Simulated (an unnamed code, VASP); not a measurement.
# Cross-check of InP between VASP and the unnamed code, part 2 of 2

Wanted: the spread between two codes on one cell, functional and k mesh. The cell is taken from a series of runs on this material, whose earlier steps may have relaxed, scaled, displaced or heated it; both programs get it as it stands.

VASP 6.6.1 and the unnamed code.

So far: Set-up; VASP: G0W0 gap, PBE0 form with 20 % exact exchange.

### Step 3. The unnamed code: G0W0 gap, PBE0 form with 20 % exact exchange

Level of this step: the unnamed code beside VASP: G0W0 on Kohn-Sham DFT, plane waves, PBE0 form with 20 % exact exchange (unnamed code).

The unnamed code runs on its PAW soft_1 files.

The same cell, functional and mesh now go to the unnamed code, which takes its cutoff from its data sets.

File input.yaml:

```yaml
crystal:
  lattice:
    - [0.0, 2.93435, 2.93435]
    - [2.93435, 0.0, 2.93435]
    - [2.93435, 2.93435, 0.0]
  atoms:
    - { symbol: In, position: [0.0, 0.0, 0.0] }
    - { symbol: P, position: [0.25, 0.25, 0.25] }
kpoints:
  mp_grid: { grid: [6, 6, 6] }
hamiltonian:
  xc: { exchange: pbe, correlation: pbe, exx: { coeff: 0.2 } }
  pseudopotentials: { kind: paw, paw: { folder: soft_1 } }
scf:
  occupations: { method: fixed }
gw:
  n_empty_bands: 210
  ecut_chi: 150.0
  qp_bands: [v2, c2]
  qp_kpoints: band_edges
  screening: { model: contour_deformation }
```

Started as:

```bash
$ dft run input.yaml --threads 3 --pin off --max-ram 92160MiB --backend cuda --events-out ev --progress --plain --runs-dir out --devices 1 --max-vram 13GiB
```

Numbers of over 12 decimals in the logs are rounded to 6 here.

The log of the run:

```text
GPUs: using 1 of 1 available (devices: 1).
Engine: dft, x86_64-unknown-linux-gnu
Pseudopotentials: kind: paw
Pseudopotential: In, paw, valence charge 13, recommended cutoff 420 eV (normal), soft_1/In.paw
Pseudopotential: P, paw, valence charge 5, recommended cutoff 420 eV (normal), soft_1/P.paw
Functional definition: unnamed
  parameter a_1 = 0.2
  exchange = (1 - a_1)*pbe_x + a_1*exact_x
  correlation = pbe_c
davidson cushion auto → on  (no smearing: the cushion is to keep the highest requested band from converging to the state above it; pin scf.eigensolver.cushion to override)
device memory: the entry about to start is reckoned to put 0.5 GiB on a device that reports 53.7 GiB free (of which the cap on the GPU budget leaves the run 13.0 GiB)
GPU FFT provider: cuFFT
GPU libraries: cuBLAS 13.8.2, cuFFT 12.4.0, cuSOLVER 12.3.4
Crystal: 2 atoms, lattice volume = 50.532 Å³
Basis set: ecut = 420 eV, 965 PW (Γ)
Bands: 13, of which v1, the nominal top of the filled ones, is band 9 counted from 1 (8 counted from 0)
Symmetry: 24 space group operations
Space group: F-43m (ITA 216), of the structure as read, at distance tolerance 3.7e-5 Å
k-points: 16 of 216 (time reversal used)
Non-local potential: In, projectors of the file, l = 0: 2, l = 1: 2, l = 2: 2, l = 3: 1
Non-local potential: P, projectors of the file, l = 0: 2, l = 1: 2, l = 2: 1
PAW form: soft (Blöchl's): semilocal exchange-correlation on the pseudo side does not see the compensation charge
PAW frozen core: In, regenerated for the run's functional, and the local potential with it (the file was generated under x = pbe(κ = 0.804, μ = 0.219515), c = pbe(β = 0.066725))
PAW frozen core: P, regenerated for the run's functional, and the local potential with it (the file was generated under x = pbe(κ = 0.804, μ = 0.219515), c = pbe(β = 0.066725))
PAW one-centre angular grid: In, 590 points (default); XC on 64 Gauss nodes
PAW one-centre angular grid: P, 110 points (default); XC on 64 Gauss nodes
Initial density: superposition of atomic densities (chi_scale 0.1, normalization cell, long waves kept (reshape's long-wave potential 0.00 eV rms))
Initial wavefunctions: pseudopotential atomic-orbital guess
GPU buffer pool allocated for 27000 grid points (all kernels)
GPU transforms: local potential and band sums: pruned to the plane-wave sphere, on 27×27×27
Functional: x = pbe(κ = 0.804, μ = 0.219515), c = pbe(β = 0.066725), warm-up for x = 0.8 pbe(κ = 0.804, μ = 0.219515) + 0.2 exact, c = pbe(β = 0.066725)
SCF iter   1: F=—  HF=-6354.236142 eV  |F-HF|=—  |Δ(HF+E_count)|=         —  Δρ=3.46e-2  dr2=8.66e-1  ethr=1.00e-1  ⟨swp⟩=5.1  Hψ=695  notcnv=0
preconditioner: auto → none  [insulator: Δε(μ)=0.973 eV  Ē_g=14.534 eV  n_scr=14 (ndim 8)  ℏωp=22.2 eV  f_vac=0.000]
SCF iter   2: F=—  HF=-6354.048146 eV  |F-HF|=—  |Δ(HF+E_count)|=   1.88e-1  Δρ=1.63e-2  dr2=9.11e-2  ethr=4.81e-3  ⟨swp⟩=3.8  Hψ=585  notcnv=0  defer=2
SCF iter   3: F=—  HF=-6354.041419 eV  |F-HF|=—  |Δ(HF+E_count)|=   6.73e-3  Δρ=6.10e-3  dr2=1.37e-2  ethr=5.06e-4  ⟨swp⟩=3.1  Hψ=525  notcnv=0
iter 4 solved again at ethr=2.33e-6 eV; its pass at ethr=7.61e-5 eV (dr2=4.20e-4 eV) is discarded
SCF iter   4: F=—  HF=-6354.042401 eV  |F-HF|=—  |Δ(HF+E_count)|=   9.83e-4  Δρ=1.22e-3  dr2=4.03e-4  ethr=2.33e-6  ⟨swp⟩=4.2  Hψ=1240  notcnv=0  defer=1
SCF iter   5: F=-6354.042351 eV  HF=-6354.042342 eV  |F-HF|=8.98e-6  |Δ(HF+E_count)|=   5.89e-5  Δρ=3.16e-4  dr2=2.17e-5  ethr=2.24e-6  ⟨swp⟩=3.0  Hψ=580  notcnv=0
SCF 1 stopped early in 5 iterations: F = -6354.042351 eV  dr2 = 2.17e-5
  greatest PAW one-centre occupation: 0.981 electrons in one spin orbital (limit 2), on the In atom at site 0 (counted from 0), in its partial waves of l = 2
device memory: the entry about to start is reckoned to put 1.2 GiB on a device that reports 53.7 GiB free (of which the cap on the GPU budget leaves the run 13.0 GiB)
GPU FFT provider: cuFFT
GPU libraries: cuBLAS 13.8.2, cuFFT 12.4.0, cuSOLVER 12.3.4
Initial density: handed on by an earlier stage of this run
Initial wavefunctions: those handed on with the density
GPU buffer pool allocated for 27000 grid points (all kernels)
GPU transforms: local potential and band sums: pruned to the plane-wave sphere, on 27×27×27
Functional: x = 0.8 pbe(κ = 0.804, μ = 0.219515) + 0.2 exact, c = pbe(β = 0.066725)
Exchange kernel: α = 0.2000, full range, Wigner–Seitz truncation, v(0) = 17057.8829 eV·Å³, q-mesh 6×6×6, nearest image of the exchange supercell L = 24.90 Å, pair-density grid 15×15×15, without the augmentation charges, whose exchange is taken in its separable form by FFT convolution over the k-point mesh (sized by the pseudopotential files, 24×24×24 at the most), smooth part of the exact exchange by density-matrix convolution in up to 3.14 GiB of GPU memory as planned if the GPU has room (build and FFT work areas not counted)
Frozen-core exchange: fock
[...]
SCF iter   5: F=-6357.237794 eV  HF=-6357.237795 eV  |F-HF|=1.13e-6  |Δ(HF+E_count)|=   8.09e-5  Δρ=7.17e-5  dr2=2.48e-6  ethr=2.30e-9  ⟨swp⟩=5.5  Hψ=976  notcnv=0  defer=1
SCF 2 stopped early in 5 iterations: F = -6357.237794 eV  dr2 = 2.48e-6
  greatest PAW one-centre occupation: 0.982 electrons in one spin orbital (limit 2), on the In atom at site 0 (counted from 0), in its partial waves of l = 2
[...]
G₀W₀ screening: q 1/16
[... further progress lines ...]
device memory: the entry about to start is reckoned to put 0.3 GiB on a device that reports 60.1 GiB free (of which the cap on the GPU budget leaves the run 13.0 GiB)
NSCF: frozen V_eff on 1 k-points
device memory: the entry about to start is reckoned to put 0.3 GiB on a device that reports 60.1 GiB free (of which the cap on the GPU budget leaves the run 13.0 GiB)
NSCF: frozen V_eff on 1 k-points
hybrid SCF converged: 2 outer / 7 inner (+5 warm-up), last move |dexx| = 1.04e-7 eV, tail = 4.80e-8 eV
Stability not checked: this state was not tested for a lower state beside it, because the functional holds exact exchange (a hybrid, or Hartree-Fock), whose exchange loop this test does not read (fock_operator; see scf.lower_state_search)
Free energy (F): -6357.237727 eV
Frozen-core exchange: fock
Harris-Foulkes:  -6357.237727 eV  (|F-HF|=1.45e-9)
Internal energy: -6357.237727 eV  (E = F + TS)
E sigma→0 (E₀):  -6357.237727 eV
Fermi energy:    6.388308 eV
--- Per-component energies (eV) ---
  E_band       = -80.802543
  E_kinetic    = 287.957083
  E_local      = -1333.237247  (includes V_loc(G=0)·N_el)
  E_nonlocal   = 358.309415
  E_hartree    = 536.179235
  E_xc         = -175.731457
  E_vxc        = -122.796596  (∫ρ·V_xc dr)
  E_exx        = -38.284216  (= α·E_x^exact, valence–valence)
  E_paw        = -4773.687116  (= ΣΔE_a)
  E_vpaw       = -266.825458  (= ΣTr[D̂ρ^β])
  E_aug_tail   = 0.000154  (compensation charges beyond the density's cutoff)
  E_ewald      = -1219.106662
  E_core_change = 0.363083  (= ΣΔE_core)
  E_smearing   = -0.000000  (= −TS)
  E_closure    = -0.000000  (closes the sum)
  Σ components = -6357.237727   (vs F -6357.237727, Δ=0.00e0)
--- Band table (eV; the first three rows and the last of 16) ---
  k-point 0: bands = [... 5 lower, -6.1668, 6.3883, 6.3883, 6.3883, 8.1793, 11.6725]
  k-point 1: bands = [... 5 lower, -5.8339, 4.0983, 6.0612, 6.0612, 9.2950, 12.0882]
  k-point 2: bands = [... 5 lower, -4.9725, 1.4513, 5.5443, 5.5443, 9.1538, 12.4905]
  k-point 15: bands = [... 5 lower, -3.5742, 0.3080, 3.3325, 3.3791, 10.7586, 11.2425]
  guard bands above this table: 2 of the run's 13 bands. The solve was not asked for them (output.publish_guard_bands: true or output.eigenvalues: true publishes all)
--- G₀W₀: contour deformation, 7 samples at zero and on the imaginary axis and 3 off it, 216 q-points, 210 empty bands' worth ---
  eigenvalues of the whole cell's RPA ε∞ on this k-mesh (on a slab, of 1 + 4πα/V) = 8.4828, 8.4828, 8.4828; static W/v taken at q = 0 is 0.117886
  gw.qp_kpoints: band_edges: 9 of 16 stored k-points solved, in 1 pass; an edge of the gap read off the rows below is read off those points alone
    valence top: of the k-points left out ik 7 came nearest to being solved in a further pass, in band 9 (counted from 1, as in the quasiparticle table): it holds the edge there only if its correction is more favourable than any solved in that band by at least 1.101 eV; those differ by 0.008 eV
    conduction bottom: of the k-points left out ik 10 came nearest to being solved in a further pass, in band 10 (counted from 1, as in the quasiparticle table): it holds the edge there only if its correction is more favourable than any solved in that band by at least 1.413 eV; those differ by 0.117 eV
    ik  band        ε_KS         Σx   Σc(E_QP)       V_xc       Z   E_QP_lin       E_QP  E_QP is
     0     8      6.3883   -16.6856     0.9830   -15.5670  0.7857     6.2525     6.2528  root
     0     9      6.3883   -16.6856     0.9830   -15.5670  0.7857     6.2525     6.2528  root
     0    10      8.1793    -9.8735    -3.6771   -13.2981  0.8054     7.9274     7.9268  root
     0    11     11.6725    -6.9750    -4.0909   -10.8356  0.7979    11.4429    11.4422  root
     1     8      6.0612   -16.4409     1.0645   -15.2381  0.7847     5.9227     5.9229  root
     1     9      6.0612   -16.4409     1.0645   -15.2381  0.7847     5.9227     5.9229  root
     1    10      9.2950    -9.2357    -3.7687   -12.7545  0.8013     9.0457     9.0450  root
     1    11     12.0882    -7.4191    -4.2119   -11.3423  0.7882    11.8007    11.7994  root
     2     8      5.5443   -16.2064     1.2311   -14.8347  0.7819     5.4034     5.4037  root
     2     9      5.5443   -16.2064     1.2311   -14.8347  0.7819     5.4034     5.4037  root
     2    10      9.1538    -8.6361    -3.7855   -12.1681  0.8059     8.9010     8.9003  root
     2    11     12.4905    -6.7463    -4.2803   -10.7703  0.7892    12.2352    12.2342  root
     3     8      5.3310   -16.1353     1.3046   -14.6882  0.7805     5.1883     5.1886  root
     3     9      5.3310   -16.1353     1.3046   -14.6882  0.7805     5.1883     5.1886  root
     3    10      8.9879    -8.6909    -3.7487   -12.1832  0.8070     8.7321     8.7315  root
     3    11     12.4136    -6.5609    -4.2313   -10.5276  0.7914    12.1501    12.1490  root
     4     8      5.5122   -16.0484     1.2055   -14.7015  0.7823     5.3706     5.3709  root
     4     9      5.5122   -16.0484     1.2055   -14.7015  0.7823     5.3706     5.3709  root
     4    10     10.1989    -9.7444    -3.9278   -13.4237  0.7911     9.9511     9.9504  root
     4    11     10.6221    -6.6156    -3.8636   -10.1967  0.8069    10.3405    10.3396  root
     6     8      4.0683   -15.5542     1.5618   -13.8571  0.7723     3.9327     3.9330  root
     6     9      4.8790   -15.8779     1.4314   -14.3028  0.7777     4.7352     4.7354  root
     6    10     10.1162    -8.3144    -3.8941   -11.9454  0.8007     9.8538     9.8530  root
     6    11     11.9815    -6.7031    -4.2228   -10.6247  0.7902    11.6816    11.6802  root
[...]
9     8      4.3238   -15.6293     1.6060   -13.8826  0.7728     4.1827     4.1830  root
     9     9      4.3238   -15.6293     1.6060   -13.8826  0.7728     4.1827     4.1830  root
     9    10      9.4788    -6.6186    -3.6204    -9.9246  0.8126     9.1655     9.1644  root
     9    11     10.3829    -7.4862    -3.9583   -11.1507  0.8001    10.0902    10.0892  root
    12     8      3.8631   -15.4992     1.7653   -13.5945  0.7681     3.7233     3.7236  root
    12     9      3.8631   -15.4992     1.7653   -13.5945  0.7681     3.7233     3.7236  root
    12    10      9.1487    -6.3322    -3.5240    -9.5083  0.8146     8.8021     8.8008  root
    12    11      9.7590    -7.5514    -3.7931   -11.0596  0.8062     9.4750     9.4741  root
```

It took 58 s on 1 × NVIDIA H100 80GB HBM3 (shared by up to 6 runs) with 3 threads of AMD EPYC 7R13 (Zen 3), shared host; peak memory 1.4 GiB.

### Step 4. Differences

Known differences besides the potentials themselves: exact exchange at q = 0 is treated differently, which shows on coarse meshes; VASP keeps PBE cores, the unnamed code makes them for the functional; fixed occupations in the unnamed code, narrow Gaussian smearing in VASP; the cutoff is 420 eV in the unnamed code and 300 eV in VASP; the unnamed code integrates over frequency by contour deformation, VASP on a grid of NOMEGA points; the unnamed code's G0W0 levels solve the quasiparticle equation, VASP's are linearised. Total energies have different zeros and are not compared.

The two programs side by side:

```tsv
quantity	unnamed code	VASP	difference
G0W0 gap on the mesh (eV)	1.67	1.82	-0.15
Kohn-Sham gap under it (eV)	1.79	2.09	-0.30
```

### Step 5. Results

- difference in G0W0 gap on the mesh (G0W0 gap, PBE0 form with 20 % exact exchange): -0.15 eV

What this shows: The difference in G0W0 gap on the mesh is -0.15 eV (G0W0 gap, PBE0 form with 20 % exact exchange). Such differences can come from data sets, numerical settings and the points named under the comparisons, not from the functional's error against experiment.

### Correction: the share of exact exchange, and the frequency grid

The input and log of the run discussed here aren't shown above.

The two programs did not start from the same functional. The comparison was meant to have 20 % exact exchange, as the headings say and as the unnamed code was given, but the INCAR of VASP's G0W0 run has AEXX = 0.25. That is a valid input, so VASP had no reason to object, and the first comparison says nothing about the programs. The ground state, the empty bands and the GW step all have to be run again with the right share.

The frequency grid is coarse too. With NOMEGA = 64 and the range left to VASP, the grid reaches 178 eV, and near 10 eV its points lie 0.37 eV apart. A coarse grid also brings a wide broadening, because the default CSHIFT goes as OMEGAMAX/NOMEGA, and that shifts the quasiparticle levels.

The cure is more frequencies, with the end of the grid's dense part (OMEGAMAX) set by hand. CSHIFT is fixed as well, or the broadening would change with every grid. After a fresh ground state and empty bands, the GW step runs with these changes:

```diff
-AEXX = 0.25
+AEXX = 0.2
-NOMEGA = 64
+NOMEGA = 384
+MAXMEM = 1400
+OMEGAMAX = 30
+CSHIFT = 0.2
```

MAXMEM only caps each rank's memory. Started by `mpirun -np 16 vasp_std`, it gives these band edges in OUTCAR:

```text
 k-point   1 :       0.0000    0.0000    0.0000
  band No.  KS-energies  QP-energies   sigma(KS)   V_xc(KS)     V^pw_x(r,r')   Z            occupation Imag(sigma)
    ...
      9       3.2759       3.1375     -13.0006     -12.8238     -13.9220       0.7829       2.0000       0.0001
     10       5.0711       4.8412     -10.5516     -10.2647      -6.8669       0.8014       0.0000      -0.0563
```

The series that tests it:

| run | NOMEGA | OMEGAMAX (eV) | CSHIFT (eV) | spacing near 10 eV (eV) | gap (eV) |
| --- | --- | --- | --- | --- | --- |
| first run | 64 | default | default | 0.37 | 1.820 |
| with AEXX mended | 64 | default | default | 0.36 | 1.709 |
| test | 192 | 30 | 0.4 | 0.29 | 1.714 |
| test | 192 | 30 | 0.2 | 0.29 | 1.702 |
| rerun | 384 | 30 | 0.2 | 0.15 | 1.704 |

Doubling the grid from 192 to 384 points moves the gap by 2 meV. Halving the broadening from 0.4 to 0.2 eV moves it by 12 meV. That leaves about 0.02 eV of doubt from the frequency integration. The first run was on 8 MPI ranks of Intel Xeon 6975P-C (Granite Rapids), shared host. The new runs used another build of VASP 6.6.1, on 16 MPI ranks of AMD EPYC (Zen 4) in a virtual machine, shared host.

The quasiparticle gap on this mesh is 1.70 eV, not 1.82 eV: the first set-up put it 0.12 eV (7 %) too high. The reruns keep the bands, response cutoff and k mesh of the first, so they say nothing about convergence in those.

Beside the unnamed code, whose run is unchanged:

| quantity (eV) | unnamed code | VASP, first | VASP, rerun | difference, first | difference, rerun |
| --- | --- | --- | --- | --- | --- |
| G0W0 gap | 1.67 | 1.82 | 1.70 | -0.15 | -0.03 |
| starting gap | 1.79 | 2.09 | 1.80 | -0.30 | 0.00 |

The two programs' G0W0 gaps were 0.15 eV apart, and now are 0.03 eV apart. Most of the first difference came from VASP's set-up.

[Lines on the potential files, build, host, timing and source positions are cut from VASP's logs without a mark.]

[Logs are printed without paths, hosts, clocks, repeated set-up lines and the standing remarks that a program may print on its own settings, such as how far it seeks lower states.]

[Hosts, paths, dates, database ids (printed as entryN), source tags and the programs' standing remarks are cut or masked in the printed files.]
